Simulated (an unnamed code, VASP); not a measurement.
# HfSi2N4 in two plane-wave programs, part 2 of 2

One calculation is typed for both programs; each brings its own data sets. How far apart do they land? The cell is taken from a series of runs on this material, whose earlier steps may have relaxed, scaled, displaced or heated it; both programs get it as it stands.

VASP 6.6.1 and the unnamed code.

So far: Set-up; the unnamed code: single point, PBE; VASP: single point, PBE; Comparison.

### Step 5. VASP: single point, r2SCAN

Level of this step: r2SCAN; plane waves and PAW (Hf_pv, N, Si) (VASP).

A single point takes one fixed geometry, so differences don't come from the geometry; what else differs is listed under the comparison.

File INCAR:

```
SYSTEM = HfSi2N4
PREC = Accurate
ENCUT = 580
EDIFF = 1E-06
NELM = 300
ISMEAR = 0
SIGMA = 0.01
LREAL = .FALSE.
ALGO = Normal
METAGGA = R2SCAN
LASPH = .TRUE.
NBANDS = 26
LORBIT = 11
LWAVE = .FALSE.
LCHARG = .FALSE.
ISIF = 2
LDIPOL = .TRUE.
IDIPOL = 3
DIPOL = 0.5 0.5 0.5
LVHAR = .TRUE.
GGA_COMPAT = .FALSE.
EFERMI = MIDGAP
NELMDL = -8
LMIXTAU = .TRUE.
KPAR = 2
AMIX = 0.1
BMIX = 1E-04
```

File POSCAR:

```
HfSi2N4
1.0
    3.0453984534      0.0000000000      0.0000000000
   -1.5226992267      2.6373924253      0.0000000000
    0.0000000000      0.0000000000     37.0000000000
Hf N Si
1 4 2
Direct
    0.0000000000      0.0000000000      0.5000000000
    0.3333333333      0.6666666667      0.5331165169
    0.6666666667      0.3333333333      0.4668834831
    0.6666666667      0.3333333333      0.5933548692
    0.3333333333      0.6666666667      0.4066451308
    0.3333333333      0.6666666667      0.5804491787
    0.6666666667      0.3333333333      0.4195508213
```

File KPOINTS:

```
Automatic mesh
0
Gamma
9 9 1
0 0 0
```

The projector-augmented-wave data sets are Hf_pv, N and Si (PBE family, release 64).

On the command line:

```console
$ mpirun -np 2 vasp_std
```

Some long numbers in the logs are rounded to 6 decimals here.

Output:

```text
[banner, memory and clock lines left out]
running    2 mpi-ranks, on    1 nodes
[...]
|                                                                             |
|               ----> ADVICE to this user running VASP <----                  |
|                                                                             |
|     You enforced a specific xc type in the INCAR file but a different       |
|     [... a line on the potential file left out ...]
|     I HOPE YOU KNOW WHAT YOU ARE DOING!                                     |
|                                                                             |

 LDA part: xc-table for (None), standard interpolation
 POSCAR, INCAR and KPOINTS ok, starting setup
[...]
entering main loop
       N       E                     dE             d eps       ncg     rms          rms(c)
DAV:   1     0.241549495513E+03    0.24155E+03   -0.18053E+04   720   0.126E+03
DAV:   2    -0.848108363550E+02   -0.32636E+03   -0.31631E+03   906   0.280E+02
DAV:   3    -0.127133632329E+03   -0.42323E+02   -0.42074E+02   742   0.100E+02
DAV:   4    -0.128332138722E+03   -0.11985E+01   -0.11948E+01   832   0.206E+01
[...]
DAV:  31    -0.108459829462E+03   -0.41720E-05   -0.56856E-07   432   0.945E-03    0.749E-04
DAV:  32    -0.108459828308E+03    0.11540E-05   -0.91329E-08   456   0.299E-03    0.569E-04
DAV:  33    -0.108459827680E+03    0.62788E-06   -0.62759E-08   434   0.262E-03
   1 F= -.10845983E+03 E0= -.10845983E+03  d E =0.000000E+00
```

OUTCAR, selected parts (step 5):

```text
  Total       -2.6655503     -2.6655503     -2.7189213     -0.0000000      0.0000000     -0.0000000
  in kB      -14.3706648    -14.3706648    -14.6584014     -0.0000000      0.0000000     -0.0000000
  external PRESSURE =     -14.4665770 kB  Pullay stress =       0.0000000 kB

 POSITION                                       TOTAL-FORCE (eV/Angst)
 -----------------------------------------------------------------------------------
      0.00000      0.00000     18.50000         0.000000      0.000000      0.000000
     -0.00000      1.75826     19.72531         0.000000     -0.000000     -0.214290
      1.52270      0.87913     17.27469        -0.000000      0.000000      0.214290
      1.52270      0.87913     21.95413        -0.000000      0.000000     -0.266305
     -0.00000      1.75826     15.04587        -0.000000      0.000000      0.266305
     -0.00000      1.75826     21.47662        -0.000000     -0.000000     -0.052888
      1.52270      0.87913     15.52338         0.000000      0.000000      0.052888
 -----------------------------------------------------------------------------------
    total drift:                               -0.000000      0.000000      0.000000

  FREE ENERGIE OF THE ION-ELECTRON SYSTEM (eV)
  ---------------------------------------------------
  free  energy   TOTEN  =      -108.4598276797 eV

  energy  without entropy=     -108.4598276797  energy(sigma->0) =     -108.45982768

[... 1 part as in an earlier step ...]

[... 2 further parts left out ...]
[key lines of the parts left out:]
E-fermi :  -2.6002
```

### Step 6. The unnamed code: single point, r2SCAN

The same cell, functional and mesh now go to the unnamed code, which takes its cutoff from its data sets.

The cell is taken from a series of runs on this material, whose earlier steps may have relaxed, scaled, displaced or heated it; both programs get it as it stands.

File input.yaml:

```yaml
crystal:
  lattice:
    - [3.0453984534, 0.0, 0.0]
    - [-1.5226992267, 2.6373924253, 0.0]
    - [0.0, 0.0, 37.0]
  atoms:
    - { symbol: Hf, position: [0.0, 0.0, 0.5] }
    - { symbol: "N", position: [0.3333333333, 0.6666666667, 0.5331165169] }
    - { symbol: "N", position: [0.6666666667, 0.3333333333, 0.4668834831] }
    - { symbol: Si, position: [0.3333333333, 0.6666666667, 0.5804491787] }
    - { symbol: Si, position: [0.6666666667, 0.3333333333, 0.4195508213] }
    - { symbol: "N", position: [0.6666666667, 0.3333333333, 0.5933548692] }
    - { symbol: "N", position: [0.3333333333, 0.6666666667, 0.4066451308] }
  periodic: [true, true, false]
kpoints:
  mp_grid: { grid: [9, 9, 1] }
  band_path:
    path: [[0.0, 0.0, 0.0], [0.5, 0.0, 0.0], [0.3333333333, 0.3333333333, 0.0]]
    npoints: 1
hamiltonian:
  xc: r2scan
  pseudopotentials: { kind: paw, paw: { folder: soft_1 } }
scf:
  occupations: { method: fixed }
  n_extra_bands: 6
output:
  eigenvalues: true
```

On the command line:

```console
$ dft run input.yaml --threads 4 --pin off --max-ram 17510MiB --backend cpu --events-out ev --progress --plain --runs-dir out
```

Output:

```text
[...]
Crystal: 7 atoms, lattice volume = 297.181 Å³
Basis set: ecut = 500 eV, 7647 PW (Γ), exchange–correlation on 96×96×1080 points (64 copies of the dense FFT grid, shifted against one another)
Bands: 33, of which v1, the nominal top of the filled ones, is band 27 counted from 1 (26 counted from 0)
Symmetry: 12 space group operations
[...]
k-points: 12 of 81
[...]
k-point 1: bands = [... 23 lower, -8.8316, -7.7281, -7.2761, -6.8095, -2.9788, -2.4269, -1.8662, -1.5651 (-1.5651°), ... 2 higher]
  k-point 2: bands = [... 23 lower, -8.6285, -8.0922, -7.7550, -7.1806, -3.7630, -1.5755, -1.2564, -0.9825, ... 2 higher]
  k-point 11: bands = [... 23 lower, -9.9299, -8.1181, -7.6168, -7.6168, -1.3785, -1.3785, -1.3444, 0.6880, ... 2 higher]
  ° read free of the cell's end (the report's vacuum.weakly_bound_levels)
[key lines of the parts left out:]
SCF converged after 10 iterations
Free energy (F): -18559.962260 eV
Fermi energy:    -6.578897 eV
```

The job ended after 5.7 s (4 threads of Arm Neoverse V2, shared host; peak memory 1.3 GiB).

### Step 7. Side by side

What differs besides the data sets and the points named for the pairs above, as far as they apply: VASP keeps PBE cores, the unnamed code makes them for the functional; fixed occupations in the unnamed code, narrow Gaussian smearing in VASP; the data sets hold 54 valence electrons in the unnamed code (on its PAW soft_1 files) and 38 in VASP; the cutoff is 500 eV in the unnamed code and 580 eV in VASP. Total energies have different zeros and are not compared.

Both answers:

| quantity | unnamed code | VASP | difference |
| --- | --- | --- | --- |
| gap on the k mesh (eV) | 1.565 | 1.639 | -0.075 |

A gap on the mesh is an upper bound, since the band edges may lie between its points; neither run holds spin-orbit coupling, which can move the band edges of a compound of Hf. Where the cell holds vacuum, a pressure given here is an average over it and none of the material.

### Step 8. VASP: single point, PBE, spin-orbit coupling

A single point takes one fixed geometry, so differences don't come from the geometry; what else differs is listed under the comparison.

File INCAR:

```
SYSTEM = HfSi2N4
PREC = Accurate
ENCUT = 520
EDIFF = 1E-06
NELM = 200
ISMEAR = -1
SIGMA = 0.02
LREAL = .FALSE.
ALGO = Normal
GGA = PE
LNONCOLLINEAR = .TRUE.
MAGMOM = 0 0 0 0 0 0 0 0 0 0 0 0 0 0 0 0 0 0 0 0 0
NBANDS = 52
GGA_COMPAT = .FALSE.
LASPH = .TRUE.
LSORBIT = .TRUE.
LMAXMIX = 4
LORBIT = 11
LWAVE = .FALSE.
LCHARG = .FALSE.
ISIF = 2
LDIPOL = .TRUE.
IDIPOL = 3
DIPOL = 0.5 0.5 0.5
LVHAR = .TRUE.
EFERMI = MIDGAP
NELMDL = -8
KPAR = 2
```

POSCAR is that of step 5.

KPOINTS is that of step 5.

On the command line:

```console
$ mpirun -np 2 vasp_ncl
```

Output:

```text
[... set-up lines as in an earlier step ...]
 entering main loop
       N       E                     dE             d eps       ncg     rms          rms(c)
DAV:   1     0.310035426483E+03    0.31004E+03   -0.16474E+04  1464   0.115E+03
DAV:   2    -0.201873018558E+02   -0.33022E+03   -0.31530E+03  1748   0.280E+02
DAV:   3    -0.701748069508E+02   -0.49988E+02   -0.49460E+02  1536   0.107E+02
DAV:   4    -0.721357940154E+02   -0.19610E+01   -0.19528E+01  1592   0.251E+01
[...]
DAV:  27    -0.624382104168E+02   -0.50315E-05   -0.11353E-07   988   0.969E-04    0.154E-04
DAV:  28    -0.624382124485E+02   -0.20317E-05   -0.79847E-08   976   0.692E-04    0.202E-04
DAV:  29    -0.624382127893E+02   -0.34078E-06   -0.98434E-09   940   0.349E-04
   1 F= -.62438213E+02 E0= -.62438213E+02  d E =-.157458E-13  mag=     0.0000     0.0000    -0.0000
```

OUTCAR, selected parts (step 8):

```text
  Total       -0.3937437     -0.3937437     -0.3611032     -0.0000000     -0.0000000     -0.0000000
  in kB       -2.1227732     -2.1227732     -1.9467997     -0.0000000     -0.0000000     -0.0000000
  external PRESSURE =      -2.0641154 kB  Pullay stress =       0.0000000 kB

 POSITION                                       TOTAL-FORCE (eV/Angst)
 -----------------------------------------------------------------------------------
      0.00000      0.00000     18.50000        -0.000000      0.000000      0.000000
     -0.00000      1.75826     19.72531         0.000000      0.000000     -0.125764
      1.52270      0.87913     17.27469        -0.000000      0.000000      0.125764
      1.52270      0.87913     21.95413        -0.000000      0.000000      0.001999
     -0.00000      1.75826     15.04587         0.000000     -0.000000     -0.001999
     -0.00000      1.75826     21.47662        -0.000000      0.000000     -0.000682
      1.52270      0.87913     15.52338         0.000000     -0.000000      0.000682
 -----------------------------------------------------------------------------------
    total drift:                                0.000000      0.000000      0.000000

  FREE ENERGIE OF THE ION-ELECTRON SYSTEM (eV)
  ---------------------------------------------------
  free  energy   TOTEN  =       -62.4382127893 eV

  energy  without entropy=      -62.4382127893  energy(sigma->0) =      -62.43821279

 magnetization (x)
# of ion       s       p       d       tot
------------------------------------------
    1       -0.000   0.000  -0.000  -0.000
    2       -0.000   0.000   0.000   0.000
    3       -0.000   0.000   0.000   0.000
    4        0.000   0.000   0.000   0.000
    5        0.000   0.000   0.000   0.000
    6        0.000   0.000   0.000   0.000
    7        0.000   0.000   0.000   0.000
--------------------------------------------------
tot         -0.000   0.000  -0.000   0.000

 magnetization (y)
# of ion       s       p       d       tot
------------------------------------------
    1        0.000   0.000  -0.000  -0.000
    2       -0.000   0.000   0.000  -0.000
    3        0.000   0.000   0.000   0.000
    4        0.000   0.000   0.000   0.000
    5        0.000   0.000   0.000   0.000
    6       -0.000   0.000   0.000  -0.000
    7       -0.000  -0.000   0.000  -0.000
--------------------------------------------------
tot         -0.000  -0.000  -0.000  -0.000

 magnetization (z)
# of ion       s       p       d       tot
------------------------------------------
    1        0.000  -0.000   0.000  -0.000
    2        0.000   0.000   0.000   0.000
    3        0.000   0.000   0.000   0.000
    4        0.000   0.000   0.000   0.000
    5        0.000   0.000   0.000   0.000
    6        0.000   0.000   0.000   0.000
    7        0.000   0.000   0.000   0.000
--------------------------------------------------
tot          0.000  -0.000   0.000  -0.000

[... 1 part as in an earlier step ...]

[... 2 further parts left out ...]
[key lines of the parts left out:]
E-fermi :  -2.4962
```

### Step 9. The unnamed code: single point, PBE, spin-orbit coupling

The same cell, functional, mesh and smearing now go to the unnamed code, which takes its cutoff from its data sets.

The cell is taken from a series of runs on this material, whose earlier steps may have relaxed, scaled, displaced or heated it; both programs get it as it stands.

input.yaml, the sections that differ from step 6:

```yaml
kpoints:
  mp_grid: { grid: [9, 9, 1] }
  band_path:
    path:
      - [0, 0, 0]
      - [0.5, 0, 0]
      - [0.3333333333333, 0.3333333333333, 0]
      - [0, 0, 0]
    npoints: 10
hamiltonian:
  xc: pbe
  pseudopotentials: { kind: paw_fr, paw: { folder: soft_1 } }
scf:
  occupations: { method: fermi_dirac, width: 0.02 }
  n_extra_bands: 12
magnetization:
  noncollinear: true
  spin_orbit: true
# crystal, output: as in step 6
```

On the command line:

```console
$ dft run input.yaml --threads 4 --pin off --max-ram 17510MiB --backend cpu --events-out ev --progress --plain --runs-dir out
```

Output:

```text
[...]
non-collinear run that drives no moment, with spin-orbit: no starting moment large enough to seed its density (crystal.atoms[].spin), no starting occupations that ask for one, no magnetisation constraint and no magnetic field, so the semilocal B_xc is pinned to zero
Crystal: 7 atoms, lattice volume = 297.181 Å³
Basis set: ecut = 420 eV, 5775 PW (Γ)
[...]
k-point 0: bands = [... 50 lower, -6.3057, -6.3057, -6.2339, -6.2339, -3.4139, -3.4139, -2.4744, -2.4744, ... 8 higher]
  k-point 1: bands = [... 50 lower, -6.9702, -6.9702, -6.4950, -6.4950, -3.1421, -3.1421, -2.5971, -2.5971, ... 8 higher]
  k-point 2: bands = [... 50 lower, -7.4413, -7.4413, -6.8536, -6.8536, -3.8746, -3.8746, -1.7905, -1.7905, ... 8 higher]
  k-point 11: bands = [... 50 lower, -7.3097, -7.3097, -7.2664, -7.2664, -1.6330, -1.6330, -1.5553, -1.5553, ... 8 higher]
[key lines of the parts left out:]
SCF converged after 10 iterations
Magnetization: |M| = 0.0000 μB,  M = (+0.0000, +0.0000, +0.0000) μB
Free energy (F): -18555.846171 eV
Fermi energy:    -5.685076 eV
```

Run time: 44 s. Hardware: 4 threads of Arm Neoverse V2, shared host; peak memory 1.6 GiB.

### Step 10. Differences

What differs besides the data sets and the points named for the pairs above, as far as they apply: spin-orbit coupling enters by fully relativistic files in the unnamed code and inside the spheres in VASP; the data sets hold 54 valence electrons in the unnamed code (on its PAW fully relativistic soft_1 files) and 38 in VASP. Total energies have different zeros and are not compared.

The two programs side by side:

| quantity | unnamed code | VASP | difference |
| --- | --- | --- | --- |
| gap on the k mesh (eV) | 1.133 | 1.181 | -0.048 |

A gap on the mesh is an upper bound, since the band edges may lie between its points. Where the cell holds vacuum, a pressure given here is an average over it and none of the material.

### Step 11. Outcome

| Quantity | Value |
| --- | --- |
| difference in gap on the k mesh (single point, PBE) | -0.066 eV |
| difference in gap on the k mesh (single point, r2SCAN) | -0.075 eV |
| difference in gap on the k mesh (single point, PBE, spin-orbit coupling) | -0.048 eV |

**Reading.** The difference in gap on the k mesh is -0.075 eV (single point, r2SCAN), within the 0.08 eV picked in this series as the mark of a large difference. The data sets hold unlike numbers of valence electrons (54 in the unnamed code and 38 in VASP), so part of the differences may come from the potentials. VASP runs on this material, other cells and data sets included, that failed, at least at their first try: single point, r2SCAN (not converged). Such differences can come from data sets, numerical settings and the points named under the comparisons, not from the functional's error against experiment.

[Lines on the potential files, build, host, timing and source positions are cut from VASP's logs without a mark.]

[Logs are printed without paths, hosts, clocks, repeated set-up lines and the standing remarks that a program may print on its own settings, such as how far it seeks lower states.]

[Hosts, paths, dates, database ids (printed as entryN), source tags and the programs' standing remarks are cut or masked in the printed files.]

[VASP runs that did not converge can be left out without a line of their own.]
